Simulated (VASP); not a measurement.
# NaHF2 (R-3m) in VASP: further runs, part 2 of 2

VASP 6.6.1. Earlier steps stand in the parts before.

## (3) Relaxation of cell and atoms, LDA

This run uses another cell than the first one, of 10.99 Å³/atom, 1.002 times its volume.

The input, INCAR:

```
SYSTEM = NaHF2
PREC     = Accurate       ! precision mode
ENCUT    = 600            ! plane-wave cutoff, eV
EDIFF    = 1E-6           ! SCF threshold, eV
ISMEAR   = 0              ! smearing method
SIGMA    = 0.02           ! smearing width, eV
LREAL    = .False.        ! projectors in reciprocal space
LASPH    = .True.         ! aspherical terms in the spheres
NELM     = 100            ! most SCF steps
ALGO     = Normal         ! electronic algorithm
ISIF     = 3              ! what is computed and relaxed
LWAVE    = .False.        ! write WAVECAR
LCHARG   = .False.        ! write CHGCAR
GGA      = CA             ! functional
IBRION   = 2              ! ionic algorithm
NSW      = 100            ! ionic steps
EDIFFG   = -0.005         ! ionic threshold
```

The input, KPOINTS:

```
regular mesh
0
Gamma
  9 9 9
  0 0 0
```

The input, POSCAR:

```
NaHF2
1.0
    1.6762082645      0.9677592927      4.5157473954
   -1.6762082645      0.9677592927      4.5157473954
    0.0000000000     -1.9355185854      4.5157473954
Na H F
1 1 2
Direct
    0.0000000000      0.0000000000      0.0000000000
    0.5000000000      0.5000000000      0.5000000000
    0.4161145972      0.4161145972      0.4161145972
    0.5838854028      0.5838854028      0.5838854028
```

Potentials or basis: VASP PAW LDA potentials, release 64 (Na_pv, H, F).

On the command line:

```bash
$ cat potpaw_LDA.64/Na_pv/POTCAR potpaw_LDA.64/H/POTCAR potpaw_LDA.64/F/POTCAR > POTCAR
$ mpirun -np 1 vasp_std > vasp.out
```

Run time: 12 min. Hardware: 1 thread of Intel Xeon Platinum 8259CL at 2.50GHz (Skylake/Cascade Lake), shared host; peak memory 0.24 GiB.

Results (log left out):

| Item | Value |
| --- | --- |
| Free energy | -18.7845 eV |
| Relaxed volume | 10.89 Å³/atom |
| Relaxed cell | a = 4.926 Å, b = 4.926 Å, c = 4.926 Å, α = 39.51°, β = 39.51°, γ = 39.51° |
| Space group after relaxing (to 0.05 Å) | R-3m (No. 166) |
| Energy gained by relaxing | 0.2 meV/atom |
| Ionic steps | 15 |
| Pressure after relaxing | 0.0 GPa |
| Largest force after relaxing | 0.003 eV/Å |
| Band gap on the k mesh | 6.89 eV, indirect (least direct gap 7.11 eV) |

Forces in eV/Å, atoms in the order of the input:
```
Na   0.000  0.000  0.000
H    0.000  0.000  0.000
F    0.000  0.000  0.003
F    0.000  0.000 -0.003
```

The path:
| step | energy change (eV) | largest force (eV/Å) | pressure (GPa) | volume (Å³) |
| --- | --- | --- | --- | --- |
| 1 | 0.0000 | 0.0982 | -0.10 | 43.95 |
| 2 | -0.0002 | 0.1065 | -0.43 | 43.91 |
| 3 | -0.0004 | 0.0154 | -0.31 | 43.93 |
| 4 | -0.0006 | 0.0154 | -0.10 | 43.80 |
| 5 | -0.0007 | 0.0150 | -0.10 | 43.75 |
| 6 | -0.0007 | 0.0146 | 0.02 | 43.65 |
| 7 | -0.0008 | 0.0141 | -0.01 | 43.64 |
| 8 | -0.0008 | 0.0141 | 0.01 | 43.62 |
| 9 | -0.0008 | 0.0142 | 0.06 | 43.58 |
| 10 | -0.0008 | 0.0143 | 0.03 | 43.60 |
| 11 | -0.0008 | 0.0084 | 0.03 | 43.59 |
| 12 | -0.0009 | 0.0096 | 0.03 | 43.57 |
| 13 | -0.0008 | 0.0470 | 0.04 | 43.52 |
| 14 | -0.0009 | 0.0224 | 0.05 | 43.55 |
| 15 | -0.0009 | 0.0034 | -0.03 | 43.56 |

Final structure:
```yaml
crystal:
  lattice:
    - [1.66510, 0.96135, 4.53530]
    - [-1.66510, 0.96135, 4.53530]
    - [0.00000, -1.92270, 4.53530]
  atoms:
    - { symbol: Na, position: [0.00000, 0.00000, 0.00000] }
    - { symbol: H, position: [0.50000, 0.50000, 0.50000] }
    - { symbol: F, position: [0.41625, 0.41625, 0.41625] }
    - { symbol: F, position: [0.58375, 0.58375, 0.58375] }
```

Levels at points of the mesh, in eV from the valence-band top:
```tsv
k point	band 8	band 9	band 10	band 11	band 12	band 13	band 14	band 15
(0.00, 0.00, 0.00)	-0.48	-0.28	-0.28	-0.22	6.89	13.27	14.60	17.56
```

## (4) Single point, LDA

The input, INCAR:

```
PREC = Accurate
ENCUT = 520
EDIFF = 1E-7
ISMEAR = 0
SIGMA = 0.05
LREAL = F
LASPH = T
NELM = 100
ALGO = Normal
ISIF = 2
LWAVE = F
LCHARG = T
GGA = CA
LELF = T
LVHAR = T
NBANDS = 19
```

The input, KPOINTS:

```
regular mesh
0
Gamma
  9 9 9
```

The input, POSCAR:

```
NaHF2
1.0
    1.6730458035      0.9659334450      4.5215772317
   -1.6730458035      0.9659334450      4.5215772317
    0.0000000000     -1.9318668900      4.5215772317
Na H F
1 1 2
Direct
    0.0000000000      0.0000000000      0.0000000000
    0.5000000000      0.5000000000      0.5000000000
    0.4162008773      0.4162008773      0.4162008773
    0.5837991227      0.5837991227      0.5837991227
```

On the command line:

```bash
$ cat potpaw_LDA.64/Na_pv/POTCAR potpaw_LDA.64/H/POTCAR potpaw_LDA.64/F/POTCAR > POTCAR
$ mpirun -np 1 vasp_std > vasp.out
```

It took 2.6 min on 1 thread of Intel Xeon Platinum 8259CL at 2.50GHz (Skylake/Cascade Lake), shared host; peak memory 0.23 GiB.

Results (log left out):

* Free energy: -18.7771 eV
* Pressure: 0.1 GPa
* Largest force: 0.095 eV/Å
* Band gap on the k mesh: 6.87 eV, indirect (least direct gap 7.07 eV)

Forces in eV/Å, atoms in the order of the input:
```
Na   0.000  0.000  0.000
H    0.000  0.000  0.000
F    0.000  0.000 -0.095
F    0.000  0.000  0.095
```

Stress tensor (GPa, compression positive):
```
-0.23  0.00  0.00
 0.00 -0.23  0.00
 0.00  0.00  0.75
```

Levels at points of the mesh, in eV from the valence-band top:
| k point | band 8 | band 9 | band 10 | band 11 | band 12 | band 13 | band 14 | band 15 |
| --- | --- | --- | --- | --- | --- | --- | --- | --- |
| (0.00, 0.00, 0.00) | -0.49 | -0.28 | -0.28 | -0.20 | 6.87 | 13.26 | 14.61 | 17.65 |

## (5) Single point, LDA

This run uses another cell than the first one, of 12.00 Å³/atom, 1.095 times its volume.

The input, INCAR:

```
SYSTEM = NaHF2
ALGO = Normal ; EDIFF = 1E-7
ENCUT = 520 ; GGA = CA
ISIF = 2 ; ISMEAR = 0
LASPH = .True. ; LCHARG = .False.
LREAL = .False. ; LWAVE = .False.
NBANDS = 19 ; NELM = 100
PREC = Accurate ; SIGMA = 0.1
```

The input, KPOINTS:

```
k-points
0
Gamma
  6 6 6
  0 0 0
```

The input, POSCAR:

```
NaHF2
1.0
    1.7284452171      0.9979183114      4.6388706988
   -1.7284452171      0.9979183114      4.6388706988
    0.0000000000     -1.9958366228      4.6388706988
Na H F
1 1 2
Direct
    0.0000000000      0.0000000000      0.0000000000
    0.5000000000      0.5000000000      0.5000000000
    0.4100000000      0.4100000000      0.4100000000
    0.5900000000      0.5900000000      0.5900000000
```

On the command line:

```bash
$ cat potpaw_LDA.64/Na_pv/POTCAR potpaw_LDA.64/H/POTCAR potpaw_LDA.64/F/POTCAR > POTCAR
$ mpirun -np 1 vasp_std > vasp.out
```

Wall time 56 s (1 thread of Intel Xeon Platinum 8259CL at 2.50GHz (Skylake/Cascade Lake), shared host); peak memory 0.2 GiB.

The run converged. Its results:

| Quantity | Value |
| --- | --- |
| Free energy | -18.4977 eV |
| Pressure | -7.0 GPa |
| Largest force | 2.124 eV/Å |
| Band gap on the k mesh | 6.32 eV, indirect (least direct gap 6.62 eV) |

Forces on the atoms (eV/Å):
```
Na   0.000  0.000  0.000
H    0.000  0.000  0.000
F    0.000  0.000  2.124
F    0.000  0.000 -2.124
```

Stress tensor (GPa, compression positive):
```
 -1.61   0.00   0.00
  0.00  -1.61   0.00
  0.00   0.00 -17.88
```

Levels at points of the mesh, in eV from the valence-band top:
```
           k point  band 7  band 8  band 9  band 10  band 11  band 12  band 13  band 14  band 15  band 16
(0.00, 0.00, 0.00)   -0.33   -0.33   -0.31    -0.31    -0.30     6.32    12.80    14.04    15.32    18.88
(0.50, 0.00, 0.00)   -1.62   -0.55   -0.47    -0.45    -0.42    10.06    11.15    14.90    15.23    15.47
(0.50, 0.50, 0.00)   -1.35   -0.93   -0.74    -0.58    -0.13    10.98    11.27    13.39    13.80    14.54
(0.50, 0.50, 0.50)   -1.34   -0.62   -0.62     0.00     0.00     8.05     9.79    13.62    19.04    19.04
```

Caveat: forces of over 1 eV/Å act on the atoms, so gaps and moduli don't describe the material at rest. Expect the measured gap to be larger: semilocal functionals such as LDA lack the derivative discontinuity.

## (6) Single point, LDA

The input, INCAR:

```
SYSTEM = NaHF2
  PREC = Accurate
  ENCUT = 600
  EDIFF = 1E-6
  ISMEAR = 0
  SIGMA = 0.02
  LREAL = .False.
  LASPH = .True.
  NELM = 120
  ALGO = Normal
  ISIF = 2
  LWAVE = .False.
  LCHARG = .True.
  LELF = .True.
  LVHAR = .True.
  NBANDS = 20
  GGA_COMPAT = .False.
```

The input, KPOINTS:

```
regular mesh
0
Gamma
  9 9 9
  0 0 0
```

The input, POSCAR:

```
NaHF2
1.0
    1.6730458035      0.9659334450      4.5215772317
   -1.6730458035      0.9659334450      4.5215772317
    0.0000000000     -1.9318668900      4.5215772317
Na H F
1 1 2
Direct
    0.0000000000      0.0000000000      0.0000000000
    0.5000000000      0.5000000000      0.5000000000
    0.4162008773      0.4162008773      0.4162008773
    0.5837991227      0.5837991227      0.5837991227
```

Potentials or basis: VASP PAW LDA potentials, release 64 (Na_sv, H, F).

On the command line:

```bash
$ cat potpaw_LDA.64/Na_sv/POTCAR potpaw_LDA.64/H/POTCAR potpaw_LDA.64/F/POTCAR > POTCAR
$ mpirun -np 1 vasp_std > vasp.out
```

Run time: 80 s. Hardware: 1 thread of Intel Xeon Platinum 8488C (Sapphire Rapids), shared host; peak memory 0.24 GiB.

The run converged, but its numbers aren't listed here, since they failed a check.

Caveat: the cutoff lies under the usual one of these potentials, which adds a basis-set error.

## (7) Summary

```tsv
task	cell	k mesh	cutoff (eV)	smearing	gap on the mesh (eV)	pressure (GPa)	largest force (eV/Å)
single point	a = 4.917 Å, angles 39.8°, 4 atoms	9 × 9 × 9	520	gaussian 0.02 eV	6.87	0.1	0.10
relaxation of cell and atoms	relaxed from a = 4.913 Å, angles 39.9°, 4 atoms	9 × 9 × 9	600	gaussian 0.02 eV	6.89	0.0	-
single point	a = 4.917 Å, angles 39.8°, 4 atoms	9 × 9 × 9	520	gaussian 0.05 eV	6.87	0.1	0.09
single point	a = 5.050 Å, angles 40.0°, 4 atoms	6 × 6 × 6	520	gaussian 0.1 eV	6.32	-7.0	2.12
```

Alike in all rows: level LDA; potentials or basis VASP PAW LDA potentials, release 64 (Na_pv, H, F); no spin polarisation.

Caveats: forces of over 1 eV/Å act on the atoms, so gaps and moduli don't describe the material at rest (some runs).

Absolute energies hang on the potentials; compare differences alone.

Refining the calculation:

A setting needs another look in one of the VASP runs behind these results (NaHF2, LDA, 9×9×9 mesh, Na_sv). ENCUT = 600 eV lies below the default cutoff (ENMAX) of the Na_sv potential. An incomplete basis shows most in the stress, where it acts as a false pressure (Pulay stress), and so also in a relaxed cell. The usual choice for stresses is about 1.3 times the largest ENMAX.

The run was repeated with this line in the INCAR, all else as before:

```
ENCUT = 840
```

|  | first run | second run |
| --- | --- | --- |
| pressure (GPa) | -6.97 | 0.15 |

With the change the pressure rises by 7.12 GPa. As far as this setting goes, the second run's values are the better ones. The other settings and the input cell are as before, and weren't tested.

Both runs used VASP 6.6.1, the later one in a build with local bug fixes that don't change this comparison. The second took 114 s on one core of an Intel Xeon 6975P-C, on a shared host.
